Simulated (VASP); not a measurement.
# GeB4P (P4/mmm) in VASP: a series of runs, part 2 of 2

VASP 6.6.1. The steps go on from the part before.

## (4) Relaxation of cell and atoms, PBE

This run uses another cell than the first one, of 9.93 Å³/atom.

The input, INCAR:

```
SYSTEM = GeB4P
PREC = Accurate
ENCUT = 600
EDIFF = 1E-7
ISMEAR = 0
SIGMA = 0.1
LREAL = .False.
LASPH = .True.
NELM = 80
ALGO = Normal
ISIF = 3
LWAVE = .False.
LCHARG = .False.
GGA = PE
IBRION = 2
NSW = 100
EDIFFG = -0.01
```

The input, KPOINTS:

```
regular mesh
0
Gamma
  14 14 6
  0 0 0
```

The input, POSCAR:

```
GeB4P
1.0
    2.7657620716      0.0000000000      0.0000000000
    0.0000000000      2.7657620716      0.0000000000
    0.0000000000      0.0000000000      7.7918311950
Ge B P
1 4 1
Direct
    0.0000000000      0.0000000000      0.0000000000
    0.5000000000      0.0000000000      0.7058450068
    0.0000000000      0.5000000000      0.2941549932
    0.5000000000      0.0000000000      0.2941549932
    0.0000000000      0.5000000000      0.7058450068
    0.5000000000      0.5000000000      0.5000000000
```

Potentials or basis: VASP PAW PBE potentials, release 64 (Ge_d, B, P).

Run with:

```sh
$ cat potpaw_PBE.64/Ge_d/POTCAR potpaw_PBE.64/B/POTCAR potpaw_PBE.64/P/POTCAR > POTCAR
$ mpirun -np 1 vasp_std > vasp.out
```

OUTCAR:

```text
SYSTEM = GeB4P
   PREC = Accurate
   ENCUT = 600
   EDIFF = 1E-7
   ISMEAR = 0
   LREAL = .False.
   LASPH = .True.
   NELM = 80
   ISIF = 3
   GGA = PE
   IBRION = 2
   NSW = 100
   EDIFFG = -0.01

 ion  position               nearest neighbor table
   1  0.000  0.000  0.000-
   2  0.500  0.000  0.706-   5 1.96   5 1.96   5 1.96   5 1.96   6 2.12   6 2.12
   3  0.000  0.500  0.294-   4 1.96   4 1.96   4 1.96   4 1.96   6 2.12   6 2.12
   4  0.500  0.000  0.294-   3 1.96   3 1.96   3 1.96   3 1.96   6 2.12   6 2.12
   5  0.000  0.500  0.706-   2 1.96   2 1.96   2 1.96   2 1.96   6 2.12   6 2.12
   6  0.500  0.500  0.500-   2 2.12   3 2.12   4 2.12   5 2.12   2 2.12   4 2.12   3 2.12   5 2.12

  LATTYP: Found a simple tetragonal cell.
 ALAT       =     2.7657620716
 C/A-ratio  =     2.8172456608

  Lattice vectors:

 A1 = (   2.7657620716,   0.0000000000,   0.0000000000)
 A2 = (   0.0000000000,   2.7657620716,   0.0000000000)
[... 395 lines left out ...]

  energy without entropy =      -30.77610970  energy(sigma->0) =      -30.78103987

 E-fermi :   8.0693     XC(G=0): -11.8598

 val. band max:        8.0567662374   @ k =   0.3571   0.3571   0.3333
 cond. band min:       8.0699961094   @ k =   0.2857   0.0000   0.5000
 fundamental gap:      0.0132298720
 Fermi energy:         8.0693425366

 k-point     1 :       0.0000    0.0000    0.0000
  band No.  band energies     occupation
      1     -16.7309      2.00000
      2     -16.6939      2.00000
      3     -16.6077      2.00000
      4     -16.6077      2.00000
      5     -16.5564      2.00000
      6      -8.9811      2.00000
[... 505 lines left out ...]
      6      -6.3984      2.00000
[... 11 lines left out ...]
     18       9.7849      0.00000
     19      10.3204      0.00000

 [... further k-points ...]

------------------------ aborting loop because EDIFF is reached ----------------------------------------

  FORCE on cell =-STRESS in cart. coord.  units (eV):
  Direction    XX          YY          ZZ          XY          YZ          ZX
  --------------------------------------------------------------------------------------
  -------------------------------------------------------------------------------------
  Total       -0.0242425     -0.0242425     -0.0274770      0.0000000      0.0000000      0.0000000
  in kB       -0.6580374     -0.6580374     -0.7458324      0.0000000      0.0000000      0.0000000
  external PRESSURE =      -0.6873024 kB  Pullay stress =       0.0000000 kB
[... 21 lines left out ...]
  FREE ENERGIE OF THE ION-ELECTRON SYSTEM (eV)
  ---------------------------------------------------
  free  energy   TOTEN  =       -30.7859700373 eV

  energy  without entropy=      -30.7761096986  energy(sigma->0) =      -30.78103987

 reached required accuracy - stopping structural energy minimisation
```

OSZICAR:

```text
N       E                     dE             d eps       ncg     rms          rms(c)
DAV:   1     0.221708529728E+03    0.22171E+03   -0.15928E+04  6237   0.329E+03
DAV:   2    -0.139701824690E+01   -0.22311E+03   -0.21469E+03  5918   0.676E+02
DAV:   3    -0.310086433343E+02   -0.29612E+02   -0.27910E+02  7038   0.142E+02
[... 100 lines left out ...]
DAV:   3    -0.307859980570E+02    0.27402E-03   -0.43305E-04  7340   0.338E-01    0.307E-02
DAV:   4    -0.307859713762E+02    0.26681E-04   -0.37914E-05  6694   0.621E-02    0.102E-02
DAV:   5    -0.307859697521E+02    0.16241E-05   -0.34194E-06  7034   0.226E-02    0.483E-03
DAV:   6    -0.307859699622E+02   -0.21009E-06   -0.58715E-07  5923   0.109E-02    0.203E-03
DAV:   7    -0.307859700373E+02   -0.75062E-07   -0.77167E-08  3087   0.314E-03
  11 F= -.30785970E+02 E0= -.30781040E+02  d E =-.150845E-02
```

CONTCAR:

```text
GeB4P
   1.00000000000000
     2.8186984724985162    0.0000000000000000    0.0000000000000000
     0.0000000000000000    2.8186984724985162    0.0000000000000000
     0.0000000000000000    0.0000000000000000    7.4291792462782036
  Ge              B               P
     1     4     1
Direct
     0.0000000000000000    0.0000000000000000    0.0000000000000000
     0.5000000000000000    0.0000000000000000    0.7082133305815181
     0.0000000000000000    0.5000000000000000    0.2917866694184820
     0.5000000000000000    0.0000000000000000    0.2917866694184820
     0.0000000000000000    0.5000000000000000    0.7082133305815181
     0.5000000000000000    0.5000000000000000    0.5000000000000000

  0.00000000E+00  0.00000000E+00  0.00000000E+00
  0.00000000E+00  0.00000000E+00  0.00000000E+00
  0.00000000E+00  0.00000000E+00  0.00000000E+00
  0.00000000E+00  0.00000000E+00  0.00000000E+00
  0.00000000E+00  0.00000000E+00  0.00000000E+00
  0.00000000E+00  0.00000000E+00  0.00000000E+00
```

It took 9.8 min on 1 thread of Intel Xeon Platinum 8559C (Emerald Rapids), shared host; peak memory 0.35 GiB.

Results:

```yaml
Free_energy: -30.7860 eV
Relaxed_volume: 9.84 Å³/atom
Relaxed_cell: a = 2.819 Å, b = 2.819 Å, c = 7.429 Å, α = 90.00°, β = 90.00°, γ = 90.00°
Space_group_after_relaxing_to_0.1_Å: P4/mmm (No. 123)
Energy_gained_by_relaxing: 13.1 meV/atom
Ionic_steps: 11
Pressure_after_relaxing: -0.1 GPa
Largest_force_after_relaxing: 0.007 eV/Å
```

Forces on the atoms (eV/Å):
```
Ge   0.000  0.000  0.000
B    0.000  0.000 -0.007
B    0.000  0.000  0.007
B    0.000  0.000  0.007
B    0.000  0.000 -0.007
P    0.000  0.000  0.000
```

Step by step:
```tsv
step	energy change (eV)	largest force (eV/Å)	pressure (GPa)	volume (Å³)
1	0.0000	0.0990	-0.23	59.60
2	-0.0590	0.0236	-0.24	59.46
3	-0.0696	0.0650	-0.04	59.38
4	-0.0587	0.2432	0.41	59.18
5	-0.0725	0.1071	0.06	59.33
6	-0.0726	0.1228	0.11	59.31
7	-0.0726	0.1160	0.09	59.32
8	-0.0752	0.0780	-0.27	59.38
9	-0.0771	0.0042	-0.97	59.48
10	-0.0785	0.0034	-0.38	59.18
11	-0.0786	0.0072	-0.07	59.03
```

Final structure:
```cif
data_structure
_symmetry_space_group_name_H-M 'P 1'
_symmetry_Int_Tables_number 1
_cell_length_a 2.8187
_cell_length_b 2.8187
_cell_length_c 7.4292
_cell_angle_alpha 90.000
_cell_angle_beta 90.000
_cell_angle_gamma 90.000
_cell_volume 59.03
loop_
_atom_site_label
_atom_site_type_symbol
_atom_site_fract_x
_atom_site_fract_y
_atom_site_fract_z
_atom_site_occupancy
Ge1 Ge 0.00000 0.00000 0.00000 1
B1 B 0.50000 0.00000 0.70821 1
B2 B 0.00000 0.50000 0.29179 1
B3 B 0.50000 0.00000 0.29179 1
B4 B 0.00000 0.50000 0.70821 1
P1 P 0.50000 0.50000 0.50000 1
```

Caveat: the highest band isn't always empty, so the run may have too few bands.

## (5) Summary

| task | cell | k mesh | cutoff (eV) | pressure (GPa) | relaxed volume (Å³/atom) | largest force (eV/Å) |
| --- | --- | --- | --- | --- | --- | --- |
| relaxation of cell and atoms | relaxed from a = 2.949, b = 2.949, c = 6.549 Å, 6 atoms, atomic positions A | 6 × 6 × 4 | 600 | 0.1 | 9.61 | 0.02 |
| single point | a = 2.818, b = 2.818, c = 7.432 Å, 6 atoms, atomic positions B | 14 × 14 × 6 | 520 | -0.2 | - | 0.01 |
| relaxation of cell and atoms | relaxed from a = 2.766, b = 2.766, c = 7.792 Å, 6 atoms, atomic positions C | 14 × 14 × 6 | 600 | -0.1 | 9.84 | 0.01 |

Alike in all rows: level PBE; potentials or basis VASP PAW PBE potentials, release 64 (Ge_d, B, P); no spin polarisation; smearing gaussian 0.1 eV.

Caveats: the highest band isn't always empty, so the run may have too few bands (at least some runs); an odd number of electrons without spin polarisation forces a metal (at least some runs); a magnetic or distorted state may lie lower (at least some runs).

Total energies depend on the potentials used, so only differences within one code and one set of settings carry meaning.

Refining the calculation:

The output of some of the VASP runs behind these results holds a warning:

```
Your highest band is occupied at some k-points! Unless you are
performing a calculation for an insulator or semiconductor, without
unoccupied bands, you have included TOO FEW BANDS!! Please increase
the parameter NBANDS in file INCAR to ensure that the highest band
is unoccupied at all k-points. It is always recommended to include
a few unoccupied bands to accelerate the convergence of
molecular-dynamics runs (even for insulators or semiconductors),
since the presence of unoccupied bands improves wavefunction
prediction and helps to suppress 'band-crossings'.
```

With so few bands the highest one wasn't always empty. A run without an empty band can't tell whether further states should be occupied, and if they should, its results are off.

Each run in the table below was done again with the change shown and all else as before. The warning no longer appears. No other runs are compared here.

| run | change | quantity | first run | second run |
| --- | --- | --- | --- | --- |
| step 4: GeB4P, PBE, 14×14×6 mesh | NBANDS default → 27 | relaxed volume per atom (Å³) | 9.84 | 9.84 |
| GeB4P, PBE, 6×6×4 mesh; its input isn't in this part, but step 5 uses its results | NBANDS default → 27 | relaxed volume per atom (Å³) | 9.61 | 9.61 |

The values in the table hardly move, which could only be known by checking.

All runs used VASP 6.6.1, the later ones in a build with local bug fixes. The second runs took 167 s to 23 min each on one core of an Intel Xeon, on a shared host.
